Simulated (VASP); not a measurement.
## Al2Cu (Khatyrkite): Al into a neighbouring Al vacancy

Wanted: the minimum-energy path in Al2Cu (Khatyrkite) for this move: Al into a neighbouring Al vacancy. The start is a cell from a database of measured crystal structures.

Main program and level: VASP 6.6.1; PBE; plane waves and PAW (Cu, Al).

Most raw output is cut from this account.

## Step 1: The host crystal

The structure is tetragonal, space group I4/mcm (No. 140). Conventional cell: a = 6.067 Å, b = 6.067 Å, c = 4.877 Å, α = 90.00°, β = 90.00°, γ = 90.00°. Cu has 2 Cu at 2.44 Å and 8 Al at 2.59 Å nearest. Nearest to Al lie 4 Cu at 2.59 Å and 1 Al at 2.71 Å. Farther neighbours are not listed.

Coordinates:

```
Cu Al
1.0
    -3.03350    3.03350    2.43850
     3.03350   -3.03350    2.43850
     3.03350    3.03350   -2.43850
Cu Al
2 4
Direct
  0.25000 0.25000 0.00000
  0.75000 0.75000 0.00000
  0.34190 0.15810 0.50000
  0.84190 0.34190 0.18380
  0.65810 0.84190 0.50000
  0.15810 0.65810 0.81620
```

## Step 2: Relax the host

First cell and atoms are relaxed at a raised cutoff, so that later runs start from this functional's own cell.

Input file INCAR:

```
SYSTEM = Al2Cu
PREC = Accurate
ENCUT = 390
EDIFF = 1E-06
NELM = 120
ISMEAR = 1
SIGMA = 0.15
LREAL = .FALSE.
ALGO = Normal
GGA = PE
NBANDS = 23
LASPH = .TRUE.
LORBIT = 11
LWAVE = .FALSE.
LCHARG = .FALSE.
KPAR = 3
IBRION = 2
NSW = 40
ISIF = 3
EDIFFG = -0.02
POTIM = 0.4
```

Input file POSCAR:

```
Al2Cu
1.0
   -3.0335000000      3.0335000000      2.4385000000
    3.0335000000     -3.0335000000      2.4385000000
    3.0335000000      3.0335000000     -2.4385000000
Cu Al
2 4
Direct
    0.2500000000      0.2500000000      0.0000000000
    0.7500000000      0.7500000000      0.0000000000
    0.3419000000      0.1581000000      0.5000000000
    0.8419000000      0.3419000000      0.1838000000
    0.6581000000      0.8419000000      0.5000000000
    0.1581000000      0.6581000000      0.8162000000
```

Input file KPOINTS:

```
Automatic mesh
0
Gamma
6 6 6
0 0 0
```

The projector-augmented-wave data sets are Cu and Al (PBE family, release 64).

Started as:

```sh
mpirun -np 3 vasp_std
```

The job ended after 28 s (3 MPI ranks of Intel Xeon 6975P-C (Granite Rapids), shared host; peak memory 0.59 GiB).

The k-mesh is coarse for a metal. The run keeps the 16 symmetry operations of its start, so it cannot find a distortion of lower symmetry.

Relaxation path:

```csv
step,energy less that of the first step (eV),largest force (eV/Å),pressure (GPa),volume (Å³)
1,0.0000,0.0203,-0.42,89.76
2,-0.0065,0.0378,0.05,89.35
3,-0.0074,0.0460,0.26,89.16
4,-0.0074,0.0473,0.32,89.12
5,-0.0081,0.0359,0.01,89.42
6,-0.0081,0.0280,-0.23,89.64
7,-0.0082,0.0316,-0.13,89.54
8,-0.0084,0.0155,-0.05,89.48
```

```csv
"conventional cell, symmetrised",before,after,change
a (Å),6.067,6.027,-0.7 %
b (Å),6.067,6.027,-0.7 %
c (Å),4.877,4.928,+1.0 %
volume (Å³/atom),14.96,14.91,-0.3 %
```

Final coordinates:

```
Cu Al
1.0
    -3.01331    3.01331    2.46375
     3.01331   -3.01331    2.46375
     3.01331    3.01331   -2.46375
Cu Al
2 4
Direct
  0.25000 0.25000 0.00000
  0.75000 0.75000 0.00000
  0.34115 0.15885 0.50000
  0.84115 0.34115 0.18230
  0.65885 0.84115 0.50000
  0.15885 0.65885 0.81770
```

This step gave:

| Item | Value |
| --- | --- |
| electronic cycles | 60 |
| electrons | 34 |
| free energy (TOTEN) | -23.45 eV |
| energy at zero smearing | -23.45 eV |
| Fermi energy | 7.780 eV |
| labelled metallic, from the levels on this mesh | yes |

The run ended after 8 ionic steps, 0.008 eV below its first step, once forces and stress met EDIFFG = -0.02.

## Step 3: Relax the start

System of this step: Khatyrkite. The cell holds 23 atoms: 8 Cu and 15 Al. Its edges and angles: a = 6.027 Å, b = 6.027 Å, c = 9.855 Å, α = 90.0°, β = 90.0°, γ = 90.0°. It derives from Al2Cu (Khatyrkite). Nearest the centre at fractional (0.250, 0.250, 0.125): Al16 at 1.45 Å, Cu1 at 2.11 Å, Cu8 at 2.15 Å, Al12 at 2.78 Å, Al22 at 2.81 Å, Al20 at 2.82 Å, Al15 at 2.83 Å, Cu4 at 3.25 Å.

A path needs two true minima; the start is relaxed with symmetry off.

Input file INCAR:

```
SYSTEM = Al15Cu8
PREC = Normal
ENCUT = 300
EDIFF = 1E-05
NELM = 120
ISMEAR = 1
SIGMA = 0.15
LREAL = Auto
ALGO = Fast
GGA = PE
NBANDS = 89
LASPH = .TRUE.
LORBIT = 11
LWAVE = .FALSE.
LCHARG = .FALSE.
NCORE = 3
IBRION = 2
NSW = 60
ISIF = 2
EDIFFG = -0.05
POTIM = 0.4
MAXMIX = 40
ISYM = 0
```

Input file POSCAR:

```
Al15Cu8
1.0
    6.0266191050      0.0000000000      0.0000000000
    0.0000000000      6.0266191050      0.0000000000
    0.0000000000      0.0000000000      9.8550001764
Cu Al
8 15
Direct
    0.0011468592      0.0027266304      0.1256705978
   -0.0043246710      0.0030045233      0.6259058845
    0.4982180615      0.5019285045      0.3757398729
    0.5009761111      0.5000943223      0.8761095139
   -0.0024440041     -0.0005406346      0.3740215742
    0.0019873372      0.0001318222      0.8744064805
    0.4974051506      0.4991464792      0.6250165240
    0.4990853814      0.5042944935      0.1270430732
    0.1498549357      0.3348788740      0.4996453129
    0.6574511419      0.8418567705      0.2504410389
    0.6658805087      0.8374574092      0.7492336783
    0.8479269355      0.3432939279      0.2513456385
    0.8394419859      0.3356784535      0.7503398574
    0.3415095480      0.8370746696      0.4986134416
    0.3409086878      0.8380125103     -0.0001994317
    0.3414646437      0.1589703242      0.2489725182
    0.3431181911      0.1618096631      0.7506511381
    0.8384323855      0.6612802961      0.4989823643
    0.8440653641      0.6552953826      0.0018558441
    0.6587856445      0.1547081164     -0.0006370360
    0.6590317717      0.1597575154      0.4980067212
    0.1551772877      0.6595145706      0.2490527659
    0.1596337786      0.6613727766      0.7466539070
```

Input file KPOINTS:

```
Automatic mesh
0
Monkhorst-Pack
3 3 2
0 0 0
```

Started as:

```sh
mpirun -np 3 vasp_std
```

It took 2.3 min on 3 MPI ranks; peak memory 0.43 GiB.

This run has no spin polarisation. Its electron count is odd, so without a moment it is a metal by construction.

Step by step:

```csv
step,energy less that of the first step (eV),largest force (eV/Å)
1,0.0000,0.3535
2,-0.0339,0.2639
3,-0.0673,0.2108
4,-0.0693,0.2391
5,-0.0825,0.1563
6,-0.0884,0.1172
7,-0.0887,0.1358
8,-0.0968,0.0981
9,-0.0995,0.1055
10,-0.1062,0.0865
11,-0.1183,0.0768
12,-0.1194,0.1026
13,-0.1227,0.0704
14,-0.1240,0.0660
15,-0.1263,0.0399
```

The atoms that moved most (Å):

```csv
atom,dx,dy,dz,length
Al16,-0.092,0.089,-0.144,0.193
Al17,-0.091,0.056,0.134,0.171
Al11,-0.086,0.057,-0.036,0.109
Al9,0.105,-0.019,0.003,0.107
Al19,-0.069,0.064,-0.024,0.097
Cu1,-0.051,-0.058,-0.011,0.079
Cu2,0.054,-0.056,0.001,0.078
Al18,0.056,-0.050,0.009,0.076
```

The relaxed structure:

```xyz
23
Lattice="6.0266 0.0000 0.0000 0.0000 6.0266 0.0000 0.0000 0.0000 9.8550" Properties=species:S:1:pos:R:3 pbc="T T T"
Cu   -0.0446   -0.0417    1.2270
Cu    0.0283   -0.0382    6.1697
Cu    3.0461    2.9866    3.6850
Cu    3.0451    3.0480    8.6278
Cu    0.0243   -0.0299    3.6860
Cu   -0.0415   -0.0369    8.6287
Cu    3.0429    2.9835    6.1687
Cu    3.0459    3.0563    1.2268
Al    1.0082    1.9988    4.9275
Al    3.9248    5.1112    2.4994
Al    3.9273    5.1036    7.3474
Al    5.0903    2.0315    2.4447
Al    5.0882    2.0263    7.4032
Al    2.0914    5.0543    4.9290
Al    2.0362    5.0955   -0.0008
Al    1.9659    1.0473    2.3094
Al    1.9764    1.0311    7.5315
Al    5.1094    3.9356    4.9263
Al    5.0181    4.0131   -0.0057
Al    3.9495    0.9758   -0.0030
Al    3.9828    0.9211    4.9301
Al    0.9769    3.9490    2.4467
Al    0.9784    3.9454    7.4139
```

Numbers from this step:

| Item | Value |
| --- | --- |
| electronic cycles | 122 |
| electrons | 133 |
| free energy (TOTEN) | -88.6031 eV |
| energy at zero smearing | -88.6022 eV |
| Fermi energy | 7.407 eV |

The run ended after 15 ionic steps, 0.126 eV below its first step, once the forces on the free atoms met EDIFFG = -0.05.

## Step 4: Relax the end

The end state is relaxed in the same way, so that both ends share their errors.

INCAR is that of step 3.

Input file POSCAR:

```
Al15Cu8
1.0
    6.0266191050      0.0000000000      0.0000000000
    0.0000000000      6.0266191050      0.0000000000
    0.0000000000      0.0000000000      9.8550001764
Cu Al
8 15
Direct
    0.0008442150      0.0040641260      0.1243961911
   -0.0026907776      0.0024964041      0.6255143511
    0.5029730868      0.4988543636      0.3719927585
    0.4996349171      0.4985204701      0.8765734628
    0.0006425920     -0.0054121530      0.3725745042
    0.0029329514      0.0022558752      0.8737006731
    0.4999965195      0.5014786850      0.6259505922
    0.5029079063      0.5008511758      0.1248075528
    0.1579932115      0.3446513716      0.4954320563
    0.6583920843      0.8412572872      0.2471073588
    0.6599567060      0.8389864248      0.7517502685
    0.8407309815      0.3433684315      0.2524735537
    0.8424185667      0.3382415955      0.7469268014
    0.3469665712      0.8407784373      0.4986026079
    0.3416265058      0.8405125531      0.0017293602
    0.1589648217      0.3411934022     -0.0014501871
    0.3427060862      0.1554212266      0.7513513738
    0.8462051274      0.6537923886      0.4949949687
    0.8431949529      0.6673077071     -0.0020313036
    0.6547016555      0.1608067856     -0.0017061828
    0.6571729259      0.1576969611      0.5010796592
    0.1575071867      0.6597744121      0.2496417387
    0.1560490931      0.6577908486      0.7480712336
```

KPOINTS is that of step 3.

Started as:

```sh
mpirun -np 3 vasp_std
```

Elapsed: 2.5 min, on 3 MPI ranks; peak memory 0.44 GiB.

Step by step:

```csv
step,energy less that of the first step (eV),largest force (eV/Å)
1,0.0000,0.4419
2,-0.0385,0.3340
3,-0.0712,0.2522
4,-0.0853,0.1464
5,-0.0911,0.1497
6,-0.0914,0.1746
7,-0.0984,0.1016
8,-0.1023,0.1084
9,-0.1030,0.2175
10,-0.1039,0.1277
11,-0.1109,0.0988
12,-0.1181,0.1001
13,-0.1183,0.1348
14,-0.1238,0.0520
15,-0.1240,0.0636
16,-0.1265,0.0354
```

The atoms that moved most (Å):

```csv
atom,dx,dy,dz,length
Al16,0.081,-0.084,0.155,0.194
Al9,0.095,-0.105,-0.118,0.184
Al17,-0.064,0.081,-0.019,0.105
Al19,0.025,-0.088,-0.028,0.096
Al18,0.022,-0.016,0.090,0.094
Al11,-0.049,0.059,-0.027,0.081
Cu1,-0.036,-0.070,0.004,0.078
Al10,0.052,-0.049,0.021,0.074
```

The relaxed structure:

```
Cu Al
1.0
     6.02662    0.00000    0.00000
     0.00000    6.02662    0.00000
     0.00000    0.00000    9.85500
Cu Al
8 15
Cartesian
  -0.0305 -0.0451 1.2298
  -0.0300 0.0301 6.1439
  3.0622 3.0511 3.6813
  2.9922 3.0444 8.6234
  -0.0363 -0.0411 3.6838
  -0.0298 0.0254 8.6224
  2.9928 3.0464 6.1398
  3.0522 3.0499 1.2290
  1.0467 1.9724 4.7646
  4.0199 5.0212 2.4566
  3.9286 5.1148 7.3815
  5.1026 2.0387 2.4482
  5.0629 2.0953 7.3844
  2.0320 5.0902 4.9006
  2.0405 5.0906 0.0021
  1.0386 1.9721 0.1406
  2.0015 1.0172 7.3853
  5.1222 3.9245 4.9682
  5.1069 3.9335 -0.0485
  3.9558 0.9845 0.0106
  3.9525 0.9840 4.8963
  0.9810 3.9452 2.4552
  0.9239 3.9849 7.3848
```

Numbers from this step:

* electronic cycles: 131
* free energy (TOTEN): -88.6030 eV
* Fermi energy: 7.405 eV

The run ended after 16 ionic steps, 0.126 eV below its first step, once the forces on the free atoms met EDIFFG = -0.05.

## Step 5: Nudged elastic band

Images on a straight line between the ends relax across the path, while springs keep them spaced along it.

Input file INCAR:

```
SYSTEM = Al15Cu8
PREC = Normal
ENCUT = 300
EDIFF = 1E-05
NELM = 120
ISMEAR = 1
SIGMA = 0.15
LREAL = Auto
ALGO = Fast
GGA = PE
NBANDS = 89
LASPH = .TRUE.
LWAVE = .FALSE.
LCHARG = .FALSE.
IMAGES = 3
SPRING = -5
IBRION = 3
POTIM = 0.15
NSW = 60
EDIFFG = -0.05
ISYM = 0
ISIF = 0
SMASS = 1
```

Input file POSCAR:

```
Al15Cu8
1.0
    6.0266191050      0.0000000000      0.0000000000
    0.0000000000      6.0266191050      0.0000000000
    0.0000000000      0.0000000000      9.8550001764
Cu Al
8 15
Direct
    0.9926018609      0.9930753233      0.1245069004
    0.0046876843      0.9936568664      0.6260507018
    0.5054326602      0.4955710089      0.3739222785
    0.5052821335      0.5057635539      0.8754696534
    0.0040352640      0.9950358266      0.3740233533
    0.9931131452      0.9938703529      0.8755678934
    0.5049105465      0.4950588595      0.6259483904
    0.5054048626      0.5071404884      0.1244841387
    0.1672987955      0.3316655787      0.4999961546
    0.6512509899      0.8481076650      0.2536132576
    0.6516604648      0.8468364518      0.7455454114
    0.8446377407      0.3370842972      0.2480646189
    0.8442839667      0.3362227859      0.7512152076
    0.3470225995      0.8386606417      0.5001549283
    0.3378605203      0.8454996329      0.9999190049
    0.3261963640      0.1737764693      0.2343365947
    0.3279393234      0.1710876208      0.7642268655
    0.8478035381      0.6530434853      0.4998769166
    0.8326503224      0.6658994243      0.9994236804
    0.6553352132      0.1619183610      0.9996914320
    0.6608651435      0.1528434876      0.5002627667
    0.1621053442      0.6552658953      0.2482749203
    0.1623545529      0.6546633242      0.7522962102
```

KPOINTS is that of step 4.

Input file 00/POSCAR:

```
Al15Cu8
1.0
    6.0266191050      0.0000000000      0.0000000000
    0.0000000000      6.0266191050      0.0000000000
    0.0000000000      0.0000000000      9.8550001764
Cu Al
8 15
Direct
    0.9926018609      0.9930753233      0.1245069004
    0.0046876843      0.9936568664      0.6260507018
    0.5054326602      0.4955710089      0.3739222785
    0.5052821335      0.5057635539      0.8754696534
    0.0040352640      0.9950358266      0.3740233533
    0.9931131452      0.9938703529      0.8755678934
    0.5049105465      0.4950588595      0.6259483904
    0.5054048626      0.5071404884      0.1244841387
    0.1672987955      0.3316655787      0.4999961546
    0.6512509899      0.8481076650      0.2536132576
    0.6516604648      0.8468364518      0.7455454114
    0.8446377407      0.3370842972      0.2480646189
    0.8442839667      0.3362227859      0.7512152076
    0.3470225995      0.8386606417      0.5001549283
    0.3378605203      0.8454996329      0.9999190049
    0.3261963640      0.1737764693      0.2343365947
    0.3279393234      0.1710876208      0.7642268655
    0.8478035381      0.6530434853      0.4998769166
    0.8326503224      0.6658994243      0.9994236804
    0.6553352132      0.1619183610      0.9996914320
    0.6608651435      0.1528434876      0.5002627667
    0.1621053442      0.6552658953      0.2482749203
    0.1623545529      0.6546633242      0.7522962102
```

Input file 01/POSCAR:

```
Al15Cu8
1.0
    6.0266191050      0.0000000000      0.0000000000
    0.0000000000      6.0266191050      0.0000000000
    0.0000000000      0.0000000000      9.8550001764
Cu Al
8 15
Direct
    0.9931862964      0.9929366912      0.1245787730
    0.0022695764      0.9964912796      0.6253948406
    0.5061021708      0.4982476096      0.3738294671
    0.5030865099      0.5056103549      0.8753587948
    0.0015216252      0.9945718188      0.3739682611
    0.9936007340      0.9964565484      0.8754079308
    0.5028316940      0.4976651344      0.6252138955
    0.5056670562      0.5068714915      0.1245389096
    0.1688933068      0.3305709166      0.4958644338
    0.6551941187      0.8443724670      0.2525282644
    0.6517140263      0.8473013387      0.7464123812
    0.8451467861      0.3373835576      0.2481530958
    0.8432368314      0.3390867100      0.7507372886
    0.3445613425      0.8401513129      0.4994333670
    0.3380417574      0.8452943966      0.9999937827
    0.2877314713      0.2121398580      0.1793193299
    0.3289831382      0.1705114716      0.7605199596
    0.8483346518      0.6525809129      0.5009406879
    0.8363333506      0.6625979115      0.9983386143
    0.6555980973      0.1622801646      1.0000373197
    0.6596100470      0.1554518050      0.4994065398
    0.1622716763      0.6551066827      0.2484889100
    0.1600904843      0.6563023116      0.7515594608
```

Input file 02/POSCAR:

```
Al15Cu8
1.0
    6.0266191050      0.0000000000      0.0000000000
    0.0000000000      6.0266191050      0.0000000000
    0.0000000000      0.0000000000      9.8550001764
Cu Al
8 15
Direct
    0.9937707320      0.9927980592      0.1246506455
   -0.0001485315      0.9993256927      0.6247389794
    0.5067716814      0.5009242104      0.3737366558
    0.5008908864      0.5054571558      0.8752479361
   -0.0009920136      0.9941078109      0.3739131689
    0.9940883228      0.9990427440      0.8752479682
    0.5007528416      0.5002714094      0.6244794007
    0.5059292498      0.5066024946      0.1245936806
    0.1704878180      0.3294762544      0.4917327130
    0.6591372474      0.8406372690      0.2514432713
    0.6517675878      0.8477662256      0.7472793510
    0.8456558316      0.3376828179      0.2482415726
    0.8421896960      0.3419506341      0.7502593695
    0.3421000855      0.8416419840      0.4987118057
    0.3382229945      0.8450891603      1.0000685604
    0.2492665786      0.2505032467      0.1243020651
    0.3300269530      0.1699353224      0.7568130538
    0.8488657655      0.6521183406      0.5020044592
    0.8400163788      0.6592963988      0.9972535482
    0.6558609814      0.1626419681      1.0003832074
    0.6583549504      0.1580601224      0.4985503128
    0.1624380084      0.6549474701      0.2487028998
    0.1578264157      0.6579412990      0.7508227114
```

Input file 03/POSCAR:

```
Al15Cu8
1.0
    6.0266191050      0.0000000000      0.0000000000
    0.0000000000      6.0266191050      0.0000000000
    0.0000000000      0.0000000000      9.8550001764
Cu Al
8 15
Direct
    0.9943551676      0.9926594272      0.1247225180
   -0.0025666394      1.0021601058      0.6240831182
    0.5074411920      0.5036008112      0.3736438444
    0.4986952628      0.5053039567      0.8751370774
   -0.0035056524      0.9936438030      0.3738580766
    0.9945759117      1.0016289395      0.8750880056
    0.4986739891      0.5028776843      0.6237449058
    0.5061914434      0.5063334977      0.1246484516
    0.1720823292      0.3283815923      0.4876009922
    0.6630803762      0.8369020709      0.2503582782
    0.6518211493      0.8482311125      0.7481463207
    0.8461648770      0.3379820782      0.2483300494
    0.8411425607      0.3448145582      0.7497814505
    0.3396388285      0.8431326552      0.4979902444
    0.3384042315      0.8448839240      1.0001433382
    0.2108016858      0.2888666354      0.0692848003
    0.3310707679      0.1693591732      0.7531061480
    0.8493968792      0.6516557682      0.5030682306
    0.8436994071      0.6559948860      0.9961684822
    0.6561238656      0.1630037717      1.0007290950
    0.6570998539      0.1606684399      0.4976940858
    0.1626043406      0.6547882575      0.2489168896
    0.1555623471      0.6595802864      0.7500859621
```

Input file 04/POSCAR:

```
Al15Cu8
1.0
    6.0266191050      0.0000000000      0.0000000000
    0.0000000000      6.0266191050      0.0000000000
    0.0000000000      0.0000000000      9.8550001764
Cu Al
8 15
Direct
    0.9949396031      0.9925207951      0.1247943906
   -0.0049847473      1.0049945190      0.6234272570
    0.5081107026      0.5062774119      0.3735510330
    0.4964996392      0.5051507577      0.8750262188
   -0.0060192912      0.9931797952      0.3738029844
    0.9950635005      1.0042151350      0.8749280430
    0.4965951366      0.5054839592      0.6230104109
    0.5064536370      0.5060645008      0.1247032225
    0.1736768405      0.3272869302      0.4834692714
    0.6670235050      0.8331668729      0.2492732850
    0.6518747108      0.8486959994      0.7490132905
    0.8466739225      0.3382813386      0.2484185263
    0.8400954254      0.3476784823      0.7493035315
    0.3371775715      0.8446233264      0.4972686831
    0.3385854686      0.8446786877      1.0002181160
    0.1723367931      0.3272300241      0.0142675355
    0.3321145827      0.1687830240      0.7493992421
    0.8499279929      0.6511931958      0.5041320019
    0.8473824353      0.6526933732      0.9950834161
    0.6563867497      0.1633655752      1.0010749827
    0.6558447574      0.1632767573      0.4968378589
    0.1627706727      0.6546290449      0.2491308793
    0.1532982785      0.6612192738      0.7493492127
```

Started as:

```sh
mpirun -np 3 vasp_std
```

It took 13 min on 3 MPI ranks; peak memory 0.68 GiB.

The band used up its steps before its forces met the threshold, so no barrier is taken from it.

## Step 6: Outcome

```yaml
result: none
```

What this shows: The session ends without its result: «nudged elastic band» used up its steps.

## Converging the band

The elastic band in step 5 stopped after 60 ionic steps without meeting its force threshold of 0.05 eV/Å, because NSW = 60 allowed no more. The sign is a missing line: its log doesn't end with «reached required accuracy». So its path isn't yet the one of least energy.

The first run and the new tries:

| run | outcome | wall time |
| --- | --- | --- |
| first run | not converged after 60 ionic steps | 13 min |
| more ionic steps | converged after 75 ionic steps | 18 min |

The first run was on 3 MPI ranks of Intel Xeon 6975P-C (Granite Rapids), shared host. The rerun used another build of VASP 6.6.1, on 6 MPI ranks of AMD EPYC (Zen 4) in a virtual machine, shared host. The input that worked differs from the first in these lines:

```diff
-NSW = 60
+NSW = 300
+KPAR = 2
```

KPAR shares the k points among the ranks. Started by `mpirun -np 6 vasp_std`, it ends with:

```text
DAV:   1    -0.884714919819E+02   -0.39842E-03   -0.19109E-02  1686   0.454E-01    0.142E-02
RMM:   2    -0.884715043707E+02   -0.12389E-04   -0.17735E-04  1597   0.936E-02    0.135E-02
RMM:   3    -0.884715073620E+02   -0.29913E-05   -0.64806E-05  1524   0.477E-02
  75 F= -.88471507E+02 E0= -.88470221E+02  d E =-.410949E-03
damped:  g(F)=  0.442E-03 g(S)=  0.000E+00 dE (1.order)=-0.888E-03
 reached required accuracy - stopping structural energy minimisation
```

The images between the ends now lie at +0.132, +0.408 and +0.125 eV from the start, where the unfinished band had +0.139, +0.410 and +0.131 eV.

[Lines on the potential files, build, host, timing and source positions are cut from VASP's logs without a mark.]

[Logs are printed without paths, hosts, clocks, repeated set-up lines and the standing remarks that a program may print on its own settings, such as how far it seeks lower states.]

[Hosts, paths, dates, database ids (printed as entryN), source tags and the programs' standing remarks are cut or masked in the printed files.]

[Runs that stopped without an error message from VASP are left out.]
